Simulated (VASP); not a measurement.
A run of VASP 6.6.1 is set up as follows.

File INCAR:

```
PREC = Accurate ; ENCUT = 600
EDIFF = 1E-6 ; ISMEAR = 0
SIGMA = 0.1 ; LREAL = F
LASPH = T ; NELM = 60
ALGO = Normal ; ISIF = 3
LWAVE = F ; LCHARG = F
GGA = PS ; IBRION = 2
NSW = 90 ; EDIFFG = -0.04
```

The input KPOINTS:

```
regular mesh
0
Gamma
  6 6 4
```

The input POSCAR:

```
Cr
1.0
    2.4883407319     -1.6446028683      0.0000000000
    2.4883407319      1.6446028683      0.0000000000
    0.0000000000      0.0000000000      6.7087449643
Cr
4
Direct
    0.8500000000      0.1500000000      0.1170000000
    0.6500000000      0.3500000000      0.6170000000
    0.1500000000      0.8500000000      0.8830000000
    0.3500000000      0.6500000000      0.3830000000
```

Potentials or basis: VASP PAW PBE potentials, release 64 (Cr_pv).

The run is started by

```bash
$ cat potpaw_PBE.64/Cr_pv/POTCAR > POTCAR
$ mpirun -np 1 vasp_std > vasp.out
```

Question: What does it give for the relaxed cell?

Answer: a = 2.425 Å, b = 2.425 Å, c = 8.002 Å, α = 90.00°, β = 90.00°, γ = 70.68°.

Question: What does it give for the space group after relaxing (to 0.1 Å)?

Answer: Im-3m (No. 229).

Question: Predict the relaxed volume.

Answer: 11.11 Å³/atom.

Forces on the atoms (eV/Å):
```
Cr   0.000  0.002  0.017
Cr   0.000 -0.002  0.017
Cr   0.000 -0.002 -0.017
Cr   0.000  0.002 -0.017
```

Caveat: the k points lie up to 0.46 Å⁻¹ apart in the final cell; the volume moved by over 15 % at a fixed basis, so the end points are rough; the highest band isn't always empty, so the run may have too few bands; the PAW data sets were made with another functional, which shifts forces and pressure a little; the run has no spin polarisation. Spin polarisation is off, so any magnetic state and its effect on volume and gap are missing.

Time and hardware: a run of the PBEsol cell relaxation behind this (4 atoms in its input) took 5.2 min of wall time on one MPI rank of Intel Xeon 6975P-C (Granite Rapids). The host was shared with other jobs.

A closer look at the VASP input:

The output of the VASP run above holds a warning:

```
Your highest band is occupied at some k-points! Unless you are
performing a calculation for an insulator or semiconductor, without
unoccupied bands, you have included TOO FEW BANDS!! Please increase
the parameter NBANDS in file INCAR to ensure that the highest band
is unoccupied at all k-points. It is always recommended to include
a few unoccupied bands to accelerate the convergence of
molecular-dynamics runs (even for insulators or semiconductors),
since the presence of unoccupied bands improves wavefunction
prediction and helps to suppress 'band-crossings'.
```

With 28 bands the highest one wasn't always empty. A run without an empty band can't tell whether further states should be occupied, and if they should, its results are off.

The run was repeated with this line in the INCAR, all else as before:

```
NBANDS = 40
```

The warning no longer appears.

|  | first run | second run |
| --- | --- | --- |
| relaxed volume per atom (Å³) | 11.11 | 11.09 |
| relaxed length of the first cell vector (Å) | 2.425 | 2.424 |
| relaxed length of the third cell vector (Å) | 8.002 | 7.999 |

Here the values hardly move, which could only be known by checking.

Both runs used VASP 6.6.1, the later one in a build with local bug fixes. The second took 7.4 min on one core of an Intel Xeon 6975P-C, on a shared host.
